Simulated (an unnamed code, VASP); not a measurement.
# TiAu (Au-Ti-Ti-Au stack, (111) layers): VASP beside the unnamed code, part 2 of 2

One calculation is typed for both programs; each brings its own data sets. How far apart do they land? The cell is taken from a series of runs on this material, whose earlier steps may have relaxed, scaled, displaced or heated it; both programs get it as it stands.

VASP 6.6.1 and the unnamed code.

So far: The structure; VASP: zone-centre phonons, LDA.

## Step 3: unnamed code: zone-centre phonons, LDA

Level of this step: the unnamed code beside VASP: Kohn-Sham DFT, plane waves, LDA (unnamed code).

The unnamed code runs on its PAW soft_1 files.

The same cell, functional (in two slightly different forms), mesh and smearing now go to the unnamed code, which takes its cutoff from its data sets.

Input file input.yaml:

```yaml
crystal:
  lattice:
    - [2.9172558984, 2.8815e-06, 0.0]
    - [-1.4586304446, 2.5264162766, 0.0]
    - [0.0, 0.0, 38.1180212893]
  atoms:
    - { symbol: Au, position: [0.0, 0.0, 0.1554389952] }
    - { symbol: Ti, position: [0.3333333333, 0.6666666667, 0.2107614419] }
    - { symbol: Ti, position: [0.6666666667, 0.3333333333, 0.2656276619] }
    - { symbol: Au, position: [0.0, 0.0, 0.3209501086] }
  periodic: [true, true, false]
kpoints:
  mp_grid: { grid: [6, 6, 1] }
hamiltonian:
  xc: lda
  pseudopotentials: { kind: paw, paw: { folder: soft_1 }, xc_functional: pbe }
scf:
  occupations: { method: methfessel_paxton, width: 0.2 }
output:
  eigenvalues: true
phonons:
  method: dfpt
  qmesh: [2, 2, 1]
  temperatures: { t_max: 1000, t_step: 50 }
  qpath:
    path:
      - [0.0, 0.0, 0.0]
      - [0.5, 0.0, 0.0]
      - [0.33333333, 0.33333333, 0.0]
      - [0.0, 0.0, 0.0]
    npoints: 10
```

Run with:

```console
dft run input.yaml --threads 4 --pin off --max-ram 12288MiB --backend cpu --events-out ev --progress --plain --runs-dir out
```

Numbers of over 12 decimals in the logs are rounded to 6 here.

Log:

```text
Warning: crystal.symmetry: narrowed to the stabiliser of the run's FFT grids — unitary ops 12 → 6. A phonons.method: dfpt run fills in the rows of the dynamical matrix that it does not solve by its symmetry operations, which is exact only for operations that map its FFT grids onto themselves: filled in by any other, the frequencies could depend on the order in which like atoms are typed, or, by more than the grids' own error, on where the crystal sits among the grids' points. Excluded: 6 operations. The run can therefore solve more perturbations, solve them on more k-points, or both, and cost more. [rest of the remark cut]
Engine: dft, aarch64-unknown-linux-gnu
Pseudopotentials: kind: paw
Pseudopotential: Au, paw, valence charge 19, recommended cutoff 420 eV (normal), soft_1/Au.paw
Pseudopotential: Ti, paw, valence charge 12, recommended cutoff 420 eV (normal), soft_1/Ti.paw
Functional definition: SPW92
  exchange = slater_x
  correlation = pw_c
Crystal: 4 atoms, lattice volume = 280.938 Å³
Basis set: ecut = 420 eV, 5455 PW (Γ), exchange–correlation on 40×40×512 points (8 copies of the dense FFT grid, shifted against one another)
Bands: 38, of which v1, the nominal top of the filled ones, is band 31 counted from 1 (30 counted from 0)
Symmetry: 12 space group operations
k-points: 7 of 36 (irreducible under 6 space group operations, time reversal used)
Non-local potential: Au, projectors of the file, l = 0: 3, l = 1: 2, l = 2: 2, l = 3: 1
Non-local potential: Ti, projectors of the file, l = 0: 3, l = 1: 2, l = 2: 3, l = 3: 1
PAW form: soft (Blöchl's): semilocal exchange-correlation on the pseudo side does not see the compensation charge
PAW frozen core: Au, regenerated for the run's functional, and the local potential with it (the file was generated under x = pbe(κ = 0.804, μ = 0.219515), c = pbe(β = 0.066725))
PAW frozen core: Ti, regenerated for the run's functional, and the local potential with it (the file was generated under x = pbe(κ = 0.804, μ = 0.219515), c = pbe(β = 0.066725))
PAW one-centre angular grid: Au, 590 points (default); XC on 64 Gauss nodes
PAW one-centre angular grid: Ti, 590 points (default); XC on 64 Gauss nodes
Initial density: superposition of atomic densities (neutral atoms: chi_scale 0, normalization atom)
Initial wavefunctions: pseudopotential atomic-orbital guess
Functional: x = slater, c = lda
SCF iter   1: F=—  HF=-30643.307241 eV  |F-HF|=—  |Δ(HF+E_count)|=         —  Δρ=1.15e-1  dr2=2.48e2  ethr=3.10e-3  ⟨swp⟩=14.1  Hψ=1906  notcnv=0
preconditioner: auto → LDOS  [metal: Δε(μ)=0.045 eV  Ē_g=4.025 eV  σ=0.200 eV  W_gap=0.19  n_scr=24 (ndim 8)  ℏωp=12.1 eV  f_vac=0.733  D(μ)=8.94/eV (n_scr^D=28)  β→1.0]
SCF iter   2: F=—  HF=-30637.388836 eV  |F-HF|=—  |Δ(HF+E_count)|=    5.92e0  S|Δr|=    0.00e0  Δρ=7.32e-2  dr2=3.46e1  ethr=3.10e-3  ⟨swp⟩=17.7  Hψ=3187  notcnv=0  defer=4
automatic band count: the SCF goes on with 45 bands, as 38 were too few: they end inside the smearing window of the response
SCF iter   3: F=—  HF=-30634.215907 eV  |F-HF|=—  |Δ(HF+E_count)|=    3.17e0  S|Δr|=    0.00e0  Δρ=2.78e-2  dr2=1.41e1  ethr=3.10e-3  ⟨swp⟩=4.1  Hψ=855  notcnv=0  defer=29
SCF iter   4: F=—  HF=-30633.426744 eV  |F-HF|=—  |Δ(HF+E_count)|=   7.89e-1  S|Δr|=    0.00e0  Δρ=1.61e-2  dr2=3.24e0  ethr=3.10e-3  ⟨swp⟩=3.0  Hψ=709  notcnv=0  defer=28
SCF iter   5: F=—  HF=-30633.194661 eV  |F-HF|=—  |Δ(HF+E_count)|=   2.32e-1  S|Δr|=    0.00e0  Δρ=8.33e-3  dr2=7.68e-1  ethr=3.10e-3  ⟨swp⟩=2.1  Hψ=373  notcnv=0  defer=28
SCF iter   6: F=—  HF=-30633.160013 eV  |F-HF|=—  |Δ(HF+E_count)|=   3.46e-2  S|Δr|=    0.00e0  Δρ=2.16e-3  dr2=1.64e-2  ethr=1.24e-3  ⟨swp⟩=2.3  Hψ=520  notcnv=0  defer=28
SCF iter   7: F=—  HF=-30633.159513 eV  |F-HF|=—  |Δ(HF+E_count)|=   5.00e-4  S|Δr|=    0.00e0  Δρ=8.80e-4  dr2=2.71e-3  ethr=2.64e-5  ⟨swp⟩=3.7  Hψ=659  notcnv=0  defer=28
SCF iter   8: F=—  HF=-30633.159383 eV  |F-HF|=—  |Δ(HF+E_count)|=   1.30e-4  S|Δr|=    0.00e0  Δρ=3.11e-4  dr2=6.38e-4  ethr=4.36e-6  ⟨swp⟩=3.7  Hψ=569  notcnv=0  defer=28
SCF iter   9: F=—  HF=-30633.159328 eV  |F-HF|=—  |Δ(HF+E_count)|=   5.48e-5  S|Δr|=    0.00e0  Δρ=2.39e-4  dr2=3.26e-4  ethr=1.03e-6  ⟨swp⟩=3.4  Hψ=668  notcnv=0  defer=28
SCF iter  10: F=—  HF=-30633.159253 eV  |F-HF|=—  |Δ(HF+E_count)|=   7.52e-5  S|Δr|=    0.00e0  Δρ=7.64e-5  dr2=3.23e-5  ethr=5.26e-7  ⟨swp⟩=3.3  Hψ=486  notcnv=0  defer=28
SCF iter  11: F=—  HF=-30633.159234 eV  |F-HF|=—  |Δ(HF+E_count)|=   1.86e-5  S|Δr|=    0.00e0  Δρ=1.83e-5  dr2=3.18e-6  ethr=5.21e-8  ⟨swp⟩=3.6  Hψ=647  notcnv=0  defer=28
SCF iter  12: F=—  HF=-30633.159436 eV  |F-HF|=—  |Δ(HF+E_count)|=   2.02e-4  S|Δr|=    0.00e0  Δρ=5.37e-6  dr2=2.37e-7  ethr=5.12e-9  ⟨swp⟩=3.0  Hψ=548  notcnv=0  defer=28
SCF iter  13: F=—  HF=-30633.159436 eV  |F-HF|=—  |Δ(HF+E_count)|=   3.54e-8  S|Δr|=    0.00e0  Δρ=2.06e-6  dr2=2.79e-8  ethr=3.82e-10  ⟨swp⟩=3.7  Hψ=587  notcnv=0  defer=28
SCF iter  14: F=—  HF=-30633.159436 eV  |F-HF|=—  |Δ(HF+E_count)|=   1.21e-8  S|Δr|=    0.00e0  Δρ=4.98e-7  dr2=5.83e-10  ethr=4.50e-11  ⟨swp⟩=3.9  Hψ=559  notcnv=0  defer=28
SCF iter  15: F=—  HF=-30633.159436 eV  |F-HF|=—  |Δ(HF+E_count)|=   5.26e-9  S|Δr|=    0.00e0  Δρ=1.44e-7  dr2=5.40e-11  ethr=1.00e-12  ⟨swp⟩=3.9  Hψ=698  notcnv=0  defer=28
SCF iter  16: F=-30633.159436 eV  HF=-30633.159436 eV  |F-HF|=2.55e-10  |Δ(HF+E_count)|=  3.06e-10  S|Δr|=    0.00e0  Δρ=4.16e-8  dr2=9.45e-12  ethr=1.00e-12  ⟨swp⟩=26.6  Hψ=2764  notcnv=0
SCF 1 converged in 16 iterations: F = -30633.159436 eV  dr2 = 9.45e-12
  greatest PAW one-centre occupation: 1.001 electrons in one spin orbital (limit 2), on the Au atom at site 3 (counted from 0), in its partial waves of l = 0
phonons: the bands overlap, so this run is a metal and interpolates without the dipole-dipole term. If the crystal is really an insulator or semiconductor, its LO-TO splitting is missing
NSCF: frozen V_eff on 7 k-points
WARN: eigensolver did not converge (k=2): 1 band(s) unlocked after 2 eigensolves, warm-restarted (20 sweeps on the last) at ethr=4.18e-12 eV (storage-precision floor; scheduled 1.00e-12 eV) (lowest unlocked band 44, counted from 0; max residual 2.21e-5 eV among the unlocked bands, 2.21e-5 eV over every band; other slots of this pass that fall short are told together in one closing line; warning suppressed until the next SCF loop or pass starts)
WARN: eigensolver did not converge in 4 slots of this pass, the one above among them; of largest residual over every band (k=6): 1 band(s) unlocked (lowest unlocked band 44, counted from 0; max residual 6.73e-3 eV among the unlocked bands, 6.73e-3 eV over every band); of lowest unlocked band (k=2): band 44
NSCF: frozen V_eff on 20 k-points
DFPT response loops at q = (0, 0, 0) (fractional): preconditioner auto → none (partly filled bands, converged f_vac=0.731); β = 0.50; Broyden in place of MSR1
NSCF: frozen V_eff on 40 k-points
DFPT response loops at q = (0, -0.5, 0) (fractional): mixed as the last ones told, above
SCF converged after 16 iterations
Stability not checked: this state was not tested for a lower state beside it, because cold or Methfessel-Paxton smearing, or corrected tetrahedra, fill the levels in a way that the test cannot read (fill_not_monotonic; see scf.lower_state_search)
Free energy (F): -30633.159436 eV
Harris-Foulkes:  -30633.159436 eV  (|F-HF|=2.55e-10)
Internal energy: -30633.162495 eV  (E = F + TS)
E sigma→0 (E₀):  -30633.160201 eV
Entropy (-TS):   0.003059 eV (0.765 meV/atom)
Fermi energy:    -4.562057 eV
--- Per-component energies (eV) ---
  E_band       = -2128.892163
  E_kinetic    = 1723.026444
  E_local      = -314724.484639  (includes V_loc(G=0)·N_el)
  E_nonlocal   = 338.596350
  E_hartree    = 156251.369970
  E_xc         = -659.900097
  E_vxc        = -814.433323  (∫ρ·V_xc dr)
  E_paw        = -20883.384424  (= ΣΔE_a)
  E_vpaw       = -1154.339574  (= ΣTr[D̂ρ^β])
  E_aug_tail   = 0.002836  (compensation charges beyond the density's cutoff)
  E_ewald      = 147319.913670
  E_core_change = 1.697393  (= ΣΔE_core)
  E_smearing   = 0.003059  (= −TS)
  E_closure    = -0.000000  (closes the sum)
  Σ components = -30633.159436   (vs F -30633.159436, Δ=0.00e0)
--- Band table (eV; the first three rows and the last of 7) ---
  k-point 0: bands = [... 27 lower, -8.0802, -7.7811, -6.9274, -4.5424, -3.9965, -3.9965, -3.9947, -3.7795, ... 10 higher]
  k-point 1: bands = [... 27 lower, -8.1804, -7.2897, -6.3671, -4.7760, -4.4451, -4.0383, -3.6880, -3.4322, ... 10 higher]
  k-point 2: bands = [... 27 lower, -7.5203, -6.7338, -5.9605, -5.2759, -4.0533, -3.7956, -3.6187, -3.4053, ... 10 higher]
  k-point 6: bands = [... 27 lower, -5.4339, -5.4339, -5.0130, -4.7331, -3.9694, -3.9694, -2.5523, -1.8846, ... 10 higher]
  ° read free of the cell's end (the report's vacuum.weakly_bound_levels)
--- Phonons (Γ-DFPT): 8 representative perturbations + reference (Σ response iterations 47) ---
  ASR residual: 5.349e-5 → 0.000e0 eV/Å²; symmetrization residual: 5.096e-5 eV/Å²
  The last average, over the group as it would stand without the narrowing to the FFT grids, took up to 7.480e-6 eV/Å² of the zone centre's force constants
  ASR residual per site (eV/Å²): 3.85e-5 5.09e-5 4.60e-5 5.35e-5
  Γ frequencies (cm⁻¹): 0.00 0.00 0.00 37.06 37.06 76.45 99.85 99.85 173.51 173.51 199.74 333.63
--- Phonons (arbitrary-q DFPT): 2 irreducible q on the 2×2×1 mesh ---
  q = [0.0000, 0.0000, 0.0000] (star 1, of the zone-centre solve; hermiticity 6.05e-6, symmetrization 2.04e-6, taken by the last average 5.99e-7): -0.00 0.00 0.00 37.06 37.06 76.45 99.85 99.85 173.51 173.51 199.74 333.63
  q = [0.0000, -0.5000, 0.0000] (star 3, 12 solved perturbations in 212 linear systems a pass and spin channel, the states on 20 of 36 k-point pairs; hermiticity 6.00e-5, symmetrization 2.57e-5, taken by the last average 8.55e-7): 45.74 54.75 55.02 64.55 114.23 114.50 139.06 191.83 225.03 240.99 313.78 317.10
  sum rule: each row above includes the acoustic sum rule's correction from the zone centre's row sums; it moved no ω² by more than (0.54 cm⁻¹)²
  mesh force constants: q→R imaginary residual 1.17e-17; ASR residual 5.349e-5 → 0.000e0 eV/Å²; symmetrization residual 5.329e-15 eV/Å²
  interpolated dispersion: 31 rows × 12 modes
  density of states and harmonic sums: on the 24×24×1 q-mesh, interpolated from the force constants of a 2×2×1 supercell (no non-analytic term)
  largest difference from the sums on the solved wave vectors: F 1.62e-1 eV, S 2.25e-4 and C_V 6.33e-5 eV/K
  zero-point energy: 0.109175 eV/cell   skipped modes (ω ≤ 0): 4, of them read as no rigid motion or as one in doubt: 1 (1.042e-2 modes/cell left out, lowest -4.96 cm⁻¹)   left out of the sums: 1.30e-3 of the cell's modes: C_V's classical limit lies that fraction below 3 k_B per atom; for a crystal, a wire or a layer, F and S can be off by more, and a phonons.interpolated_qmesh denser along its periods is the remedy for the sampling
```

Wall time 2.8 min (4 threads of Arm Neoverse V1, shared host); peak memory 1.1 GiB.

## Step 4: Side by side

Known differences besides the potentials themselves: the two LDA forms differ slightly; the unnamed code cuts the interaction across the vacuum, VASP repeats the sheet with a dipole correction (LDIPOL); VASP's run holds the zone centre alone; the data sets hold 62 valence electrons in the unnamed code (on its PAW soft_1 files) and 46 in VASP; the cutoff is 420 eV in the unnamed code and 500 eV in VASP; VASP's log shows a relativistic correction to its local exchange, the unnamed code's none. Total energies have different zeros and are not compared.

The two programs side by side:

```
                              quantity  unnamed   VASP  difference
frequency 1 of the sorted lists (cm⁻¹)     0.0  -181.7      +181.7
```

That frequency is where the two lists differ most. Here are all the zone-centre modes by rising frequency (cm⁻¹; imaginary ones negative). Three are rigid translations and should lie at zero:

```
program                                                                           modes
 unnamed        0.0, 0.0, 0.0, 37.1, 37.1, 76.5, 99.8, 99.8, 173.5, 173.5, 199.7, 333.6
   VASP  -181.7, -0.2, -0.2, 37.2, 37.2, 76.8, 100.0, 100.0, 172.5, 172.5, 334.4, 459.9
```

Not compared: the zone-centre modes one by one (VASP has an acoustic mode far from zero). Where the cell holds vacuum, a pressure given here is an average over it and none of the material.

## Step 5: Outcome

```
difference in frequency 1 of the sorted lists (zone-centre phonons, LDA) : 182 cm⁻¹
```

What this shows: The difference in frequency 1 of the sorted lists is 182 cm⁻¹ (zone-centre phonons, LDA). The data sets hold unlike numbers of valence electrons (62 in the unnamed code and 46 in VASP), so part of the differences may come from the potentials. What causes the difference of the zone-centre phonons, LDA pair stays open here. Such differences can come from data sets, numerical settings and the points named under the comparisons, not from the functional's error against experiment.

## Correction: the dipole correction in a response run

The run discussed here is from an earlier part, so its input isn't shown above.

The input of VASP's phonon run of TiAu at LDA combines linear response (IBRION = 8) with the dipole correction (LDIPOL). VASP doesn't warn of that, but in this version the combination can spoil the modes that move atoms along the normal. The modes show it: a free slab can be moved in any direction at no cost, so three of them must be zero, yet only two lie within 10 cm⁻¹ of zero.

The rerun leaves the dipole correction out. Changes to INCAR:

```diff
-LDIPOL = .TRUE.
-IDIPOL = 3
-DIPOL = 0.5 0.5 0.238
-LVHAR = .TRUE.
```

VASP rounds the bands to 30 for these ranks. The runs side by side:

| run | LDIPOL |
| --- | --- |
| first run | on |
| rerun | off |
| finite displacements | on |

The modes in cm⁻¹, with imaginary ones negative and each column sorted, so that a row need not be the same vibration throughout:

| no. | first run | rerun | finite displacements | unnamed code, unchanged |
| --- | --- | --- | --- | --- |
| 1 | -181.7 | -0.2 | -0.2 | 0.0 |
| 2 | -0.2 | -0.2 | -0.1 | 0.0 |
| 3 | -0.2 | -0.1 | -0.1 | 0.0 |
| 4 | 37.2 | 37.2 | 37.2 | 37.1 |
| 5 | 37.2 | 37.2 | 37.2 | 37.1 |
| 6 | 76.8 | 76.6 | 76.6 | 76.5 |
| 7 | 100.0 | 100.0 | 99.8 | 99.8 |
| 8 | 100.0 | 100.0 | 99.8 | 99.8 |
| 9 | 172.5 | 172.5 | 173.6 | 173.5 |
| 10 | 172.5 | 172.5 | 173.6 | 173.5 |
| 11 | 334.4 | 203.8 | 200.8 | 199.7 |
| 12 | 459.9 | 334.3 | 334.3 | 333.6 |

Finite displacements (IBRION = 6) are an independent check, and do work with the dipole correction. Row by row, the rerun and that check differ by at most 3.0 cm⁻¹. The first run was on 2 MPI ranks of Intel Xeon Platinum 8488C (Sapphire Rapids), shared host. The new runs used another build of VASP 6.6.1, on 4 MPI ranks of AMD EPYC (Zen 4) in a virtual machine, shared host.

Row by row, the first run and the rerun differ most at no. 1 (-181.7 against -0.2 cm⁻¹), no. 11 (334.4 against 203.8 cm⁻¹) and no. 12 (459.9 against 334.3 cm⁻¹). Row by row, the rerun and the unnamed code differ by at most 4.1 cm⁻¹. These values supersede the first ones. Other numbers and conclusions above still rest on the first settings, and may be off too.

[Lines on the potential files, build, host, timing and source positions are cut from VASP's logs without a mark.]

[Logs are printed without paths, hosts, clocks, repeated set-up lines and the standing remarks that a program may print on its own settings, such as how far it seeks lower states.]

[Hosts, paths, dates, database ids (printed as entryN), source tags and the programs' standing remarks are cut or masked in the printed files.]

[VASP runs that did not converge can be left out without a line of their own.]
